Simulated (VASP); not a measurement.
# ScTiTe3 (Pm-3m) in VASP: notebook

ScTiTe3 is run at these levels: PBE; tasks: single point, relaxation of cell and atoms.

Everything below comes from runs of VASP 6.6.1. Logs are shortened: lines on timing, memory, paths and dates and some standing lists are left out, and cuts for length are marked.

## 1. The cell of the first run

The structure is cubic, space group Pm-3m (No. 221). The conventional cell has a = 5.450 Å, b = 5.450 Å, c = 5.450 Å, α = 90.00°, β = 90.00°, γ = 90.00°. Within 3.6 Å of Sc (site symmetry m-3m) lie 6 Te at 2.72 Å. Ti (site symmetry m-3m) has 12 Te at 3.85 Å and 8 Sc at 4.72 Å within 5.1 Å. Within 3.6 Å of Te (site symmetry 4/mmm) lie 2 Sc at 2.72 Å.

The cell was generated, and may not be a known phase.

## 2. Single point, PBE

Contents of INCAR:

```
PREC = Accurate ; ENCUT = 500
EDIFF = 1E-6 ; ISMEAR = 0
SIGMA = 0.2 ; LREAL = False
LASPH = True ; NELM = 120
ALGO = Normal ; ISIF = 2
LWAVE = False ; LCHARG = True
GGA = PE ; LELF = True
LVHAR = True ; NBANDS = 28
GGA_COMPAT = False
```

Contents of KPOINTS:

```
Automatic mesh
0
Gamma
  3 3 3
```

Contents of POSCAR:

```
ScTiTe3
1.0
    5.4498404524      0.0000000000      0.0000000000
    0.0000000000      5.4498404524      0.0000000000
    0.0000000000      0.0000000000      5.4498404524
Sc Ti Te
1 1 3
Direct
    0.5000000000      0.5000000000      0.5000000000
    0.0000000000      0.0000000000      0.0000000000
    0.5000000000      0.5000000000      0.0000000000
    0.0000000000      0.5000000000      0.5000000000
    0.5000000000      0.0000000000      0.5000000000
```

Potentials or basis: VASP PAW PBE potentials, release 64 (Sc_sv, Ti_sv, Te).

Started as:

```bash
cat potpaw_PBE.64/Sc_sv/POTCAR potpaw_PBE.64/Ti_sv/POTCAR potpaw_PBE.64/Te/POTCAR > POTCAR
mpirun -np 1 vasp_std > vasp.out
```

OUTCAR:

```text
PREC = Accurate
   ENCUT = 500
   EDIFF = 1E-6
   ISMEAR = 0
   LREAL = False
   LASPH = True
   NELM = 120
   ISIF = 2
   GGA = PE

 ion  position               nearest neighbor table
   1  0.500  0.500  0.500-   3 2.72   4 2.72   5 2.72   3 2.72   5 2.72   4 2.72
   2  0.000  0.000  0.000-
   3  0.500  0.500  0.000-   1 2.72   1 2.72
   4  0.000  0.500  0.500-   1 2.72   1 2.72
   5  0.500  0.000  0.500-   1 2.72   1 2.72

  LATTYP: Found a simple cubic cell.
 ALAT       =     5.4498404524

  Lattice vectors:

 A1 = (   5.4498404524,   0.0000000000,   0.0000000000)
 A2 = (   0.0000000000,   5.4498404524,   0.0000000000)
 A3 = (   0.0000000000,   0.0000000000,   5.4498404524)

Analysis of symmetry for initial positions (statically):
=====================================================================
 Subroutine PRICEL returns:
 Original cell was already a primitive cell.

 Routine SETGRP: Setting up the symmetry group for a
 simple cubic supercell.

 Subroutine GETGRP returns: Found 48 space group operations
 (whereof 48 operations were pure point group operations)
 out of a pool of 48 trial point group operations.

The static configuration has the point symmetry O_h .

Analysis of symmetry for dynamics (positions and initial velocities):
=====================================================================
 Subroutine PRICEL returns:
 Original cell was already a primitive cell.

 Routine SETGRP: Setting up the symmetry group for a
 simple cubic supercell.

 Subroutine GETGRP returns: Found 48 space group operations
 (whereof 48 operations were pure point group operations)
 out of a pool of 48 trial point group operations.

The dynamic configuration has the point symmetry O_h .

 Subroutine INISYM returns: Found 48 space group operations
 (whereof 48 operations are pure point group operations),
 and found     1 'primitive' translations

----------------------------------------------------------------------------------------

                                     Primitive cell

  volume of cell :     161.8644

  direct lattice vectors                    reciprocal lattice vectors
     5.449840452  0.000000000  0.000000000     0.183491610  0.000000000  0.000000000
     0.000000000  5.449840452  0.000000000     0.000000000  0.183491610  0.000000000
     0.000000000  0.000000000  5.449840452     0.000000000  0.000000000  0.183491610

  length of vectors
     5.449840452  5.449840452  5.449840452     0.183491610  0.183491610  0.183491610

  position of ions in fractional coordinates (direct lattice)
     0.500000000  0.500000000  0.500000000
     0.000000000  0.000000000  0.000000000
     0.500000000  0.500000000  0.000000000
     0.000000000  0.500000000  0.500000000
     0.500000000  0.000000000  0.500000000

  ion indices of the primitive-cell ions
   primitive index   ion index
                 1           1
                 2           2
                 3           3
                 4           4
                 5           5

----------------------------------------------------------------------------------------

 KPOINTS: Automatic mesh

Automatic generation of k-mesh.
 Grid dimensions read from file:
 generate k-points for:    3    3    3

 Generating k-lattice:

  Cartesian coordinates                     Fractional coordinates (reciprocal lattice)
     0.061163870  0.000000000  0.000000000     0.333333333  0.000000000  0.000000000
     0.000000000  0.061163870  0.000000000     0.000000000  0.333333333  0.000000000
     0.000000000  0.000000000  0.061163870     0.000000000  0.000000000  0.333333333

  Length of vectors
     0.061163870  0.061163870  0.061163870

  Shift w.r.t. Gamma in fractional coordinates (k-lattice)
     0.000000000  0.000000000  0.000000000

 Subroutine IBZKPT returns following result:
 ===========================================

 Found      4 irreducible k-points:

 Following reciprocal coordinates:
            Coordinates               Weight
  0.000000  0.000000  0.000000      1.000000
  0.333333  0.000000  0.000000      6.000000
  0.333333  0.333333  0.000000     12.000000
  0.333333  0.333333  0.333333      8.000000
   k-points           NKPTS =      4   k-points in BZ     NKDIM =      4   number of bands    NBANDS=     28
   number of dos      NEDOS =    301   number of ions     NIONS =      5
   total plane-waves  NPLWV =  64000
   dimension x,y,z NGX =    40 NGY =   40 NGZ =   40
   dimension x,y,z NGXF=    80 NGYF=   80 NGZF=   80
   ions per type =               1   1   3
   NGX,Y,Z   is equivalent  to a cutoff of  12.20, 12.20, 12.20 a.u.
   NGXF,Y,Z  is equivalent  to a cutoff of  24.40, 24.40, 24.40 a.u.
 SYSTEM =  unknown system
   PREC   = accura    normal or accurate (medium, high low for compatibility)
   ISTART =      0    job   : 0-new  1-cont  2-samecut
   ICHARG =      2    charge: 1-file 2-atom 10-const
   ISPIN  =      1    spin polarized calculation?
   LNONCOLLINEAR =      F non collinear calculations
   LSORBIT =      F    spin-orbit coupling
   LASPH  =      T    aspherical Exc in radial PAW
   ENCUT  =  500.0 eV  36.75 Ry    6.06 a.u.   9.94  9.94  9.94*2*pi/ulx,y,z
   NELM   =    120;   NELMIN=  2; NELMDL= -5     # of ELM steps
   EDIFF  = 0.1E-05   stopping-criterion for ELM
   LREAL  =      F    real-space projection
   EDIFFG = 0.1E-04   stopping-criterion for IOM
   NSW    =      0    number of steps for IOM
   IBRION =     -1    ionic relax: 0-MD 1-quasi-New 2-CG
   NFREE  =      0    steps in history (QN), initial steepest desc. (CG)
   ISIF   =      2    stress and relaxation
   ISYM   =      2    0-nonsym 1-usesym 2-fastsym
   POTIM  = 0.5000    time-step for ionic-motion
   TEBEG  =    0.0;   TEEND  =   0.0 temperature during run
   PSTRESS=    0.0 pullay stress
   NELECT =      41.0000    total number of electrons
   NUPDOWN=      -1.0000    fix difference up-down
   EMIN   =  10.00;   EMAX   =-10.00  energy-range for DOS
   EFERMI =   0.00;   METHOD = LEGACY
   ISMEAR =     0;   SIGMA  =   0.20  broadening in eV -4-tet -1-fermi 0-gaus
   EFERMI_NEDOS =   21; number of points for ismear=-14 and -15
   IALGO  =     38    algorithm
   IMIX   =      4    mixing-type and parameters
     AMIX     =   0.40;   BMIX     =  1.00
     AMIX_MAG =   1.60;   BMIX_MAG =  1.00
  volume/ion in A,a.u.               =      32.37       218.46
  Fermi-wavevector in a.u.,A,eV,Ry     =   1.035823  1.957422 14.598097  1.072930
  Thomas-Fermi vector in A             =   2.170185
   LORBIT       =      0    0 simple, 1 ext, 2 COOP (PROOUT), +10 PAW based schemes
   GGA     = PE    functional components
   LHFCALC =     F    Hartree Fock is set to
   AEXX    =    0.0000 exact exchange contribution
   IVDW    =     0    specifies the selected vdW correction
   LEPSILON=     F    determine dielectric tensor
   LRPA    =     F    only Hartree local field effects (RPA)
 non-spin polarized calculation
 Gauss-broadening in eV      SIGMA  =   0.20
  energy-cutoff  :      500.00
  volume of cell :      161.86
 maximum number of plane-waves:      4113
 NGX is ok and might be reduce to    40

 number of electron      41.0000007 magnetization

 Free energy of the ion-electron system (eV)
  ---------------------------------------------------
  ext. energy  EPLUGINS =         0.00000000
  ---------------------------------------------------
  free energy    TOTEN  =       -22.62967416 eV

  energy without entropy =      -22.39569236  energy(sigma->0) =      -22.51268326

 E-fermi :   4.8536     XC(G=0):  -8.9791

 val. band max:        4.8506593524   @ k =   0.3333   0.0000   0.0000
 cond. band min:       4.8844699778   @ k =   0.3333   0.3333   0.3333
 fundamental gap:      0.0338106254
 Fermi energy:         4.8535657246

 k-point     1 :       0.0000    0.0000    0.0000
  band No.  band energies     occupation
      1     -53.2610      2.00000
      2     -44.7410      2.00000
      3     -29.5296      2.00000
      4     -29.5296      2.00000
      5     -29.5296      2.00000
      6     -23.4436      2.00000
[... 20 lines left out ...]
     27       5.8190      0.00000
     28       5.8190      0.00000

 k-point     2 :       0.3333    0.0000    0.0000
  band No.  band energies     occupation
      1     -53.2610      2.00000
      2     -44.7413      2.00000
      3     -29.5297      2.00000
      4     -29.5296      2.00000
      5     -29.5296      2.00000
      6     -23.4433      2.00000
[... 20 lines left out ...]
     27       6.1420      0.00000
     28       6.9601      0.00000

 k-point     3 :       0.3333    0.3333    0.0000
  band No.  band energies     occupation
      1     -53.2610      2.00000
      2     -44.7415      2.00000
      3     -29.5297      2.00000
      4     -29.5297      2.00000
      5     -29.5296      2.00000
      6     -23.4430      2.00000
[... 20 lines left out ...]
     27       7.0185      0.00000
     28       7.0264      0.00000

 k-point     4 :       0.3333    0.3333    0.3333
  band No.  band energies     occupation
      1     -53.2610      2.00000
      2     -44.7417      2.00000
      3     -29.5297      2.00000
      4     -29.5297      2.00000
      5     -29.5297      2.00000
      6     -23.4425      2.00000
[... 20 lines left out ...]
     27       6.7929      0.00000
     28       6.9593      0.00000

------------------------ aborting loop because EDIFF is reached ----------------------------------------

  FORCE on cell =-STRESS in cart. coord.  units (eV):
  Direction    XX          YY          ZZ          XY          YZ          ZX
  --------------------------------------------------------------------------------------
  -------------------------------------------------------------------------------------
  Total        0.7931291      0.7931291      0.7931291      0.0000000      0.0000000      0.0000000
  in kB        7.8506049      7.8506049      7.8506049      0.0000000      0.0000000      0.0000000
  external PRESSURE =       7.8506049 kB  Pullay stress =       0.0000000 kB

 VOLUME and BASIS-vectors are now :
 -----------------------------------------------------------------------------
  energy-cutoff  :      500.00
  volume of cell :      161.86
      direct lattice vectors                 reciprocal lattice vectors
     5.449840452  0.000000000  0.000000000     0.183491610  0.000000000  0.000000000
     0.000000000  5.449840452  0.000000000     0.000000000  0.183491610  0.000000000
     0.000000000  0.000000000  5.449840452     0.000000000  0.000000000  0.183491610

 POSITION                                       TOTAL-FORCE (eV/Angst)
 -----------------------------------------------------------------------------------
      2.72492      2.72492      2.72492         0.000000      0.000000      0.000000
      0.00000      0.00000      0.00000         0.000000      0.000000      0.000000
      2.72492      2.72492      0.00000         0.000000      0.000000      0.000000
      0.00000      2.72492      2.72492         0.000000      0.000000      0.000000
      2.72492      0.00000      2.72492         0.000000      0.000000      0.000000
 -----------------------------------------------------------------------------------
    total drift:                                0.000000      0.000000     -0.000000

  FREE ENERGIE OF THE ION-ELECTRON SYSTEM (eV)
  ---------------------------------------------------
  free  energy   TOTEN  =       -22.6296741584 eV

  energy  without entropy=      -22.3956923604  energy(sigma->0) =      -22.51268326
```

Wall time 33 s (1 thread of Intel Xeon (Emerald Rapids), shared host); peak memory 0.25 GiB.

Results:

```
Free energy            : -22.6297 eV
Pressure               : 0.8 GPa
Band gap on the k mesh : zero (an odd number of electrons rules out a gap without spin polarisation)
```

Levels at points of the mesh, in eV from the Fermi level:
```
           k point  band 17  band 18  band 19  band 20  band 21  band 22  band 23  band 24
(0.00, 0.00, 0.00)    -0.99    -0.22    -0.12    -0.12    -0.12    -0.10    -0.10    -0.10
```

Caveat: the k points lie up to 0.38 Å⁻¹ apart, too coarse for converged energies and pressures of a metal; spin-orbit coupling is left out, which moves the levels of the heavy elements; an odd number of electrons without spin polarisation forces a metal; a magnetic or distorted state may lie lower.

## 3. Relaxation of cell and atoms, PBE

This run uses another cell than the first one, of 23.74 Å³/atom.

Contents of INCAR:

```
SYSTEM = ScTiTe3
PREC = Accurate ; ENCUT = 500
EDIFF = 1E-7 ; ISMEAR = 0
SIGMA = 0.2 ; LREAL = .False.
LASPH = .True. ; NELM = 120
ALGO = Normal ; ISIF = 3
LWAVE = .False. ; LCHARG = .False.
GGA = PE ; IBRION = 2
NSW = 36 ; EDIFFG = -0.08
GGA_COMPAT = .False. ; NELMIN = 4
```

Contents of KPOINTS:

```
Automatic mesh
0
Gamma
  3 3 3
  0 0 0
```

Contents of POSCAR:

```
ScTiTe3
1.0
    4.9148152900      0.0000000000      0.0000000000
    0.0000000000      4.9148152900      0.0000000000
    0.0000000000      0.0000000000      4.9148152900
Sc Ti Te
1 1 3
Direct
    0.0000000000      0.0000000000      0.0000000000
    0.5000000000      0.5000000000      0.5000000000
    0.0000000000      0.5000000000      0.5000000000
    0.5000000000      0.0000000000      0.5000000000
    0.5000000000      0.5000000000      0.0000000000
```

Potentials or basis: VASP PAW PBE potentials, release 64 (Sc_sv, Ti_sv, Te).

Started as:

```bash
cat potpaw_PBE.64/Sc_sv/POTCAR potpaw_PBE.64/Ti_sv/POTCAR potpaw_PBE.64/Te/POTCAR > POTCAR
mpirun -np 1 vasp_std > vasp.out
```

OUTCAR:

```text
SYSTEM = ScTiTe3
   PREC = Accurate
   ENCUT = 500
   EDIFF = 1E-7
   ISMEAR = 0
   LREAL = .False.
   LASPH = .True.
   NELM = 120
   ISIF = 3
   GGA = PE
   IBRION = 2
   NSW = 36
   EDIFFG = -0.08
   NELMIN = 4

 ion  position               nearest neighbor table
   1  0.000  0.000  0.000-   3 3.48   4 3.48   5 3.48   3 3.48   4 3.48   3 3.48   5 3.48   3 3.48
                             4 3.48   5 3.48   4 3.48   5 3.48
   2  0.500  0.500  0.500-   3 2.46   4 2.46   5 2.46   5 2.46   4 2.46   3 2.46
   3  0.000  0.500  0.500-   2 2.46   2 2.46   4 3.48   5 3.48   1 3.48   5 3.48   1 3.48   4 3.48
                             1 3.48   1 3.48   4 3.48   5 3.48   5 3.48   4 3.48
   4  0.500  0.000  0.500-   2 2.46   2 2.46   3 3.48   5 3.48   1 3.48   5 3.48   1 3.48   3 3.48
                             5 3.48   5 3.48   1 3.48   3 3.48   1 3.48   3 3.48
   5  0.500  0.500  0.000-   2 2.46   2 2.46   3 3.48   4 3.48   1 3.48   3 3.48   4 3.48   1 3.48
[... 167 lines left out ...]
  ---------------------------------------------------
  ext. energy  EPLUGINS =         0.00000000
  ---------------------------------------------------
  free energy    TOTEN  =       -22.47586304 eV

  energy without entropy =      -22.35678637  energy(sigma->0) =      -22.41632471

 E-fermi :   8.5744     XC(G=0): -10.3421

 val. band max:        8.5137842292   @ k =   0.3333   0.3333   0.3333
 cond. band min:       8.5977466744   @ k =   0.0000   0.0000   0.0000
 fundamental gap:      0.0839624451
 Fermi energy:         8.5743846809
[... 298 lines left out ...]
--------------------------------------- Ionic step        3  -------------------------------------------

 number of electron      40.9999990 magnetization

 Free energy of the ion-electron system (eV)
  ---------------------------------------------------
  ext. energy  EPLUGINS =         0.00000000
  ---------------------------------------------------
  free energy    TOTEN  =       -24.21536871 eV

  energy without entropy =      -24.09065725  energy(sigma->0) =      -24.15301298

 E-fermi :   5.8336     XC(G=0):  -9.2893

 val. band max:        5.7740672313   @ k =   0.3333   0.3333   0.3333
 cond. band min:       5.8782411434   @ k =   0.3333   0.3333   0.3333
 fundamental gap:      0.1041739121
 Fermi energy:         5.8336184929
[... 138 lines left out ...]
  FREE ENERGIE OF THE ION-ELECTRON SYSTEM (eV)
  ---------------------------------------------------
  free  energy   TOTEN  =       -24.2153687071 eV

  energy  without entropy=      -24.0906572519  energy(sigma->0) =      -24.15301298

 reached required accuracy - stopping structural energy minimisation
```

CONTCAR:

```text
ScTiTe3
   1.00000000000000
     5.3210157343425593    0.0000000000000000    0.0000000000000000
     0.0000000000000000    5.3210157343425593    0.0000000000000000
    -0.0000000000000000   -0.0000000000000000    5.3210157343425593
  Sc              Ti              Te
     1     1     3
Direct
     0.0000000000000000    0.0000000000000000    0.0000000000000000
     0.5000000000000000    0.5000000000000000    0.5000000000000000
     0.0000000000000000    0.5000000000000000    0.5000000000000000
     0.5000000000000000    0.0000000000000000    0.5000000000000000
     0.5000000000000000    0.5000000000000000    0.0000000000000000

  0.00000000E+00  0.00000000E+00  0.00000000E+00
  0.00000000E+00  0.00000000E+00  0.00000000E+00
  0.00000000E+00  0.00000000E+00  0.00000000E+00
  0.00000000E+00  0.00000000E+00  0.00000000E+00
  0.00000000E+00  0.00000000E+00  0.00000000E+00
```

Run time: 2.9 min. Hardware: 1 thread of Intel Xeon (Emerald Rapids), shared host; peak memory 0.22 GiB.

Results:

- Free energy: -24.2154 eV
- Relaxed volume: 30.13 Å³/atom
- Relaxed cell: a = 5.321 Å, b = 5.321 Å, c = 5.321 Å, α = 90.00°, β = 90.00°, γ = 90.00°
- Space group after relaxing (to 0.1 Å): Pm-3m (No. 221)
- Energy gained by relaxing: 347.9 meV/atom
- Ionic steps: 3
- Pressure after relaxing: 0.4 GPa

Step by step:
```tsv
step	energy change (eV)	largest force (eV/Å)	pressure (GPa)	volume (Å³)
1	0.0000	0.0000	20.75	118.72
2	-0.9998	0.0000	-6.06	179.79
3	-1.7395	0.0000	0.40	150.66
```

Final structure:
```
Sc Ti Te
1.0
     5.32102    0.00000    0.00000
     0.00000    5.32102    0.00000
     0.00000    0.00000    5.32102
Sc Ti Te
1 1 3
Direct
  0.00000 0.00000 0.00000
  0.50000 0.50000 0.50000
  0.00000 0.50000 0.50000
  0.50000 0.00000 0.50000
  0.50000 0.50000 0.00000
```

Caveat: the k points lie up to 0.39 Å⁻¹ apart in the final cell; the volume moved by over 15 % at a fixed basis, so the end points are rough; the highest band isn't always empty, so the run may have too few bands; spin-orbit coupling is left out, which moves the levels of the heavy elements.

The gap in the log of VASP goes by the Fermi energy; the results here count the filled bands.

Follow-up:

There is a warning in the output of one of the VASP runs behind these results (ScTiTe3, PBE, 3×3×3 mesh):

```
Your highest band is occupied at some k-points! Unless you are
performing a calculation for an insulator or semiconductor, without
unoccupied bands, you have included TOO FEW BANDS!! Please increase
the parameter NBANDS in file INCAR to ensure that the highest band
is unoccupied at all k-points. It is always recommended to include
a few unoccupied bands to accelerate the convergence of
molecular-dynamics runs (even for insulators or semiconductors),
since the presence of unoccupied bands improves wavefunction
prediction and helps to suppress 'band-crossings'.
```

With 24 bands the highest one wasn't always empty. A run without an empty band can't tell whether further states should be occupied, and if they should, its results are off.

The run was repeated with this line in the INCAR, all else as before:

```
NBANDS = 34
```

The warning no longer appears.

|  | first run | second run |
| --- | --- | --- |
| energy per atom, σ → 0 (eV) | -4.8306 | -4.8337 |

With the change the energy per atom falls by 0.0031 eV. As far as this setting goes, the second run's values are the better ones. But the second run ends far from its input cell, whose plane waves it kept, so it should be relaxed again from there. The other settings and the input cell are as before, and weren't tested.

Both runs used VASP 6.6.1, the later one in a build with local bug fixes that don't change this comparison. The second took 60 s on one core of an Intel Xeon 6975P-C, on a shared host.
